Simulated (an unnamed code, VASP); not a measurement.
# Cross-check of Ge between VASP and the unnamed code, part 2 of 2

One calculation is typed for both programs; each brings its own data sets. How far apart do they land? The cell is taken from a series of runs on this material, whose earlier steps may have relaxed, scaled, displaced or heated it; both programs get it as it stands.

VASP 6.6.1 and the unnamed code.

So far: The starting structure; VASP: zone-centre phonons, PBE.

### Step 3. The unnamed code: zone-centre phonons, PBE

Level of this step: the unnamed code beside VASP: Kohn-Sham DFT, plane waves, PBE (unnamed code).

The unnamed code runs on its PAW soft_1 files.

The same cell, functional, mesh and smearing now go to the unnamed code, which takes its cutoff from its data sets.

Contents of input.yaml:

```yaml
crystal:
  lattice:
    - [4.205246306, 0.0, 0.0]
    - [-2.102623153, 3.5017789714, 0.0]
    - [0.0, 0.0, 25.16]
  atoms:
    - { symbol: Ge, position: [0.331600331, 0.6632006619, 0.4104154331] }
    - { symbol: Ge, position: [0.668399669, 0.3367993381, 0.3844971265] }
  periodic: [true, true, false]
kpoints:
  mp_grid: { grid: [12, 12, 1] }
hamiltonian:
  xc: pbe
  pseudopotentials: { kind: paw, paw: { folder: soft_1 } }
scf:
  occupations: { method: methfessel_paxton, width: 0.2 }
output:
  eigenvalues: true
phonons:
  method: dfpt
```

Command:

```sh
$ dft run input.yaml --threads 4 --pin off --max-ram 16384MiB --backend cpu --events-out ev --progress --plain --runs-dir out
```

Numbers of over 12 decimals in the logs are rounded to 6 here.

The program printed:

```text
Warning: crystal.symmetry: narrowed to the stabiliser of the run's FFT grids — unitary ops 4 → 2. A phonons.method: dfpt run fills in the rows of the dynamical matrix that it does not solve by its symmetry operations, which is exact only for operations that map its FFT grids onto themselves: filled in by any other, the frequencies could depend on the order in which like atoms are typed, or, by more than the grids' own error, on where the crystal sits among the grids' points. Excluded: 2 operations. The run can therefore solve more perturbations, solve them on more k-points, or both, and cost more. [rest of the remark cut]
Engine: dft, aarch64-unknown-linux-gnu
Pseudopotentials: kind: paw
Pseudopotential: Ge, paw, valence charge 14, recommended cutoff 420 eV (normal), soft_1/Ge.paw
Functional definition: PBE
  parameter kappa = 0.804
  parameter beta = 0.066725
  exchange = pbe_x(kappa = kappa, mu = beta*pi^2/3)
  correlation = pbe_c(beta = beta)
Crystal: 2 atoms, lattice volume = 370.502 Å³
Basis set: ecut = 420 eV, 7205 PW (Γ), exchange–correlation on 60×60×360 points (8 copies of the dense FFT grid, shifted against one another)
Bands: 18, of which v1, the nominal top of the filled ones, is band 14 counted from 1 (13 counted from 0)
Symmetry: 4 space group operations
k-points: 43 of 144 (irreducible under 2 space group operations, time reversal used)
Non-local potential: Ge, projectors of the file, l = 0: 2, l = 1: 2, l = 2: 3, l = 3: 1
PAW form: soft (Blöchl's): semilocal exchange-correlation on the pseudo side does not see the compensation charge
PAW one-centre angular grid: Ge, 590 points (default); XC on 64 Gauss nodes
Initial density: superposition of atomic densities (neutral atoms: chi_scale 0, normalization atom)
Initial wavefunctions: pseudopotential atomic-orbital guess
Functional: x = pbe(κ = 0.804, μ = 0.219515), c = pbe(β = 0.066725)
iter 1 solved again at ethr=1.65e-3 eV; its pass at ethr=3.10e-3 eV (dr2=4.63e-1 eV) is discarded
SCF iter   1: F=—  HF=-8589.102665 eV  |F-HF|=—  |Δ(HF+E_count)|=         —  Δρ=1.07e-2  dr2=4.68e-1  ethr=1.65e-3  ⟨swp⟩=1.2  Hψ=5739  notcnv=0
preconditioner: auto → LDOS  [insulator: Δε(μ)=0.203 eV  Ē_g=8.576 eV  σ=0.200 eV  W_gap=0.62  n_scr=26 (ndim 8)  ℏωp=5.5 eV  f_vac=0.790  D(μ)=0.17/eV (n_scr^D=2)  ε∞_Penn≈1.4  β→1.0]
SCF iter   2: F=—  HF=-8589.012924 eV  |F-HF|=—  |Δ(HF+E_count)|=   8.97e-2  S|Δr|=    0.00e0  Δρ=2.62e-3  dr2=4.55e-2  ethr=1.65e-3  ⟨swp⟩=3.8  Hψ=1971  notcnv=0
SCF iter   3: F=—  HF=-8588.994079 eV  |F-HF|=—  |Δ(HF+E_count)|=   1.88e-2  S|Δr|=    0.00e0  Δρ=6.03e-4  dr2=1.95e-3  ethr=1.62e-4  ⟨swp⟩=3.0  Hψ=1487  notcnv=0
SCF iter   4: F=—  HF=-8588.993417 eV  |F-HF|=—  |Δ(HF+E_count)|=   6.62e-4  S|Δr|=    0.00e0  Δρ=8.84e-5  dr2=2.90e-5  ethr=6.96e-6  ⟨swp⟩=3.5  Hψ=1555  notcnv=0
SCF iter   5: F=—  HF=-8588.993402 eV  |F-HF|=—  |Δ(HF+E_count)|=   1.47e-5  S|Δr|=    0.00e0  Δρ=4.41e-5  dr2=4.58e-6  ethr=1.04e-7  ⟨swp⟩=3.2  Hψ=1754  notcnv=0
SCF iter   6: F=—  HF=-8588.993398 eV  |F-HF|=—  |Δ(HF+E_count)|=   4.91e-6  S|Δr|=    0.00e0  Δρ=8.00e-6  dr2=1.18e-7  ethr=1.64e-8  ⟨swp⟩=2.7  Hψ=1664  notcnv=0
SCF iter   7: F=—  HF=-8588.993353 eV  |F-HF|=—  |Δ(HF+E_count)|=   4.45e-5  S|Δr|=    0.00e0  Δρ=1.63e-6  dr2=7.63e-9  ethr=4.21e-10  ⟨swp⟩=3.5  Hψ=1576  notcnv=0
SCF iter   8: F=—  HF=-8588.993353 eV  |F-HF|=—  |Δ(HF+E_count)|=   1.74e-8  S|Δr|=    0.00e0  Δρ=3.35e-7  dr2=3.68e-10  ethr=2.73e-11  ⟨swp⟩=2.6  Hψ=1499  notcnv=0
SCF iter   9: F=-8588.993353 eV  HF=-8588.993353 eV  |F-HF|=2.35e-10  |Δ(HF+E_count)|=   1.88e-9  S|Δr|=    0.00e0  Δρ=5.13e-8  dr2=7.56e-12  ethr=1.00e-12  ⟨swp⟩=11.5  Hψ=6468  notcnv=0
SCF 1 converged in 9 iterations: F = -8588.993353 eV  dr2 = 7.56e-12
  greatest PAW one-centre occupation: 0.998 electrons in one spin orbital (limit 2), on the Ge atom at site 1 (counted from 0), in its partial waves of l = 2
DFPT response loops at Γ: preconditioner auto → none (partly filled bands, converged f_vac=0.804); β = 0.50; Broyden in place of MSR1
SCF converged after 9 iterations
Stability not checked: this state was not tested for a lower state beside it, because cold or Methfessel-Paxton smearing, or corrected tetrahedra, fill the levels in a way that the test cannot read (fill_not_monotonic; see scf.lower_state_search)
Free energy (F): -8588.993353 eV
Harris-Foulkes:  -8588.993353 eV  (|F-HF|=2.35e-10)
Internal energy: -8588.992022 eV  (E = F + TS)
E sigma→0 (E₀):  -8588.993020 eV
Entropy (-TS):   -0.001331 eV (-0.665 meV/atom)
Fermi energy:    -4.495700 eV
Step filling:    the computed levels leave a gap of 0.0375 eV = 0.2 smearing widths at the electron count; against every level under it full and every level over it empty, smearing changes F+E_penalty+E_count by -0.893 meV and its σ→0 estimate by -0.560 meV
--- Per-component energies (eV) ---
  E_band       = -653.502284
  E_kinetic    = 181.850696
  E_local      = -31550.471331  (includes V_loc(G=0)·N_el)
  E_nonlocal   = 431.375558
  E_hartree    = 15492.977163
  E_xc         = -141.499980
  E_vxc        = -127.437054  (∫ρ·V_xc dr)
  E_paw        = -4022.037731  (= ΣΔE_a)
  E_vpaw       = -574.774465  (= ΣTr[D̂ρ^β])
  E_aug_tail   = 0.000032  (compensation charges beyond the density's cutoff)
  E_ewald      = 11018.813569
  E_smearing   = -0.001331  (= −TS)
  E_closure    = -0.000000  (closes the sum)
  Σ components = -8588.993353   (vs F -8588.993353, Δ=0.00e0)
--- Band table (eV; the first three rows and the last of 43) ---
  k-point 0: bands = [... 10 lower, -15.5568, -7.9631, -5.2313, -4.9702, -4.4737, -2.0793, -0.8970, -0.6927]
  k-point 1: bands = [... 10 lower, -15.4820, -8.0531, -5.8428, -5.3870, -3.5913, -2.0470, -0.8003, -0.6090]
  k-point 2: bands = [... 10 lower, -15.2589, -8.5247, -6.4571, -5.7458, -3.0368, -1.9996, -0.5948, 0.1049]
  k-point 42: bands = [... 10 lower, -13.8211, -11.4706, -7.6066, -5.4810, -3.4642, -0.0456, 0.4409, 0.5663]
--- Phonons (Γ-DFPT): 6 representative perturbations + reference, on 43 of 144 k-points (Σ response iterations 18) ---
  ASR residual: 7.029e-5 → 0.000e0 eV/Å²; symmetrization residual: 1.691e-6 eV/Å²
  The last average, over the group as it would stand without the narrowing to the FFT grids, took up to 1.776e-15 eV/Å² of the zone centre's force constants
  ASR residual per site (eV/Å²): 7.03e-5 3.90e-5
  Γ frequencies (cm⁻¹): 0.00 0.00 0.00 149.22 261.08 269.95
  non-analytic LO–TO correction: not included (Born effective charges unavailable; polar crystals: no LO–TO splitting at Γ)
```

Run time: 38 s. Hardware: 4 threads of Arm Neoverse V2, shared host; peak memory 1.4 GiB.

Reading the cycles: dr2 is the Hartree energy of the density residual (eV), the measure of convergence; HF is the Harris–Foulkes estimate of the energy, which meets the free energy F at convergence.

### Step 4. Comparison

Known differences besides the potentials themselves: the unnamed code cuts the interaction across the vacuum, VASP repeats the sheet with a dipole correction (LDIPOL); the cutoff is 420 eV in the unnamed code and 500 eV in VASP. Total energies have different zeros and are not compared.

The two programs side by side:

```
             quantity  unnamed  VASP  difference
optical mode 1 (cm⁻¹)   149.2  148.5     +0.48 %
optical mode 2 (cm⁻¹)   261.1  260.7     +0.16 %
optical mode 3 (cm⁻¹)   269.9  269.7     +0.10 %
```

Modes are paired by rising frequency, not by their patterns, so a pair may set unlike modes beside each other; they are those without the splitting of longitudinal modes. Where the cell holds vacuum, a pressure given here is an average over it and none of the material.

### Step 5. Results

* r.m.s. difference of the optical zone-centre modes, each program's sorted by frequency (zone-centre phonons, PBE): 0.50 cm⁻¹

The r.m.s. difference of the optical zone-centre modes, each program's sorted by frequency is 0.50 cm⁻¹ (zone-centre phonons, PBE). Such differences can come from data sets, numerical settings and the points named under the comparisons, not from the functional's error against experiment.

### Rerun: the dipole correction in a response run

The run discussed here is from an earlier part, so its input isn't shown above.

The input of VASP's phonon run of Ge at PBE combines linear response (IBRION = 8) with the dipole correction (LDIPOL). VASP doesn't warn of that, but in this version the combination can spoil the modes that move atoms along the normal.

The rerun leaves the dipole correction out. Changes to INCAR:

```diff
-LDIPOL = .TRUE.
-IDIPOL = 3
-DIPOL = 0.5 0.5 0.397
-LVHAR = .TRUE.
-KPAR = 2
+KPAR = 4
```

KPAR shares the k points among the ranks. The runs of the test:

| run | LDIPOL |
| --- | --- |
| first run | on |
| rerun | off |
| finite displacements | on |

The modes in cm⁻¹, with imaginary ones negative and each column sorted, so that a row need not be the same vibration throughout:

| no. | first run | rerun | finite displacements | unnamed code, unchanged |
| --- | --- | --- | --- | --- |
| 1 | 0.0 | 0.0 | 0.0 | 0.0 |
| 2 | 0.0 | 0.0 | 0.0 | 0.0 |
| 3 | 0.0 | 0.0 | 0.0 | 0.0 |
| 4 | 148.5 | 147.5 | 148.1 | 149.2 |
| 5 | 260.7 | 260.7 | 260.7 | 261.1 |
| 6 | 269.7 | 269.7 | 269.7 | 269.9 |

Finite displacements (IBRION = 6) are an independent check, and do work with the dipole correction. Row by row, the rerun and that check differ by at most 0.6 cm⁻¹. The first run was on 2 MPI ranks of Intel Xeon Platinum 8488C (Sapphire Rapids), shared host. The new runs used another build of VASP 6.6.1, on 4 MPI ranks of AMD EPYC (Zen 4) in a virtual machine, shared host.

Row by row, the first run and the rerun differ by at most 1.0 cm⁻¹. Row by row, the rerun and the unnamed code differ by at most 1.7 cm⁻¹. The other numbers above are still those of the first settings.

[Lines on the potential files, build, host, timing and source positions are cut from VASP's logs without a mark.]

[Logs are printed without paths, hosts, clocks, repeated set-up lines and the standing remarks that a program may print on its own settings, such as how far it seeks lower states.]

[Hosts, paths, dates, database ids (printed as entryN), source tags and the programs' standing remarks are cut or masked in the printed files.]

[VASP runs that did not converge can be left out without a line of their own.]
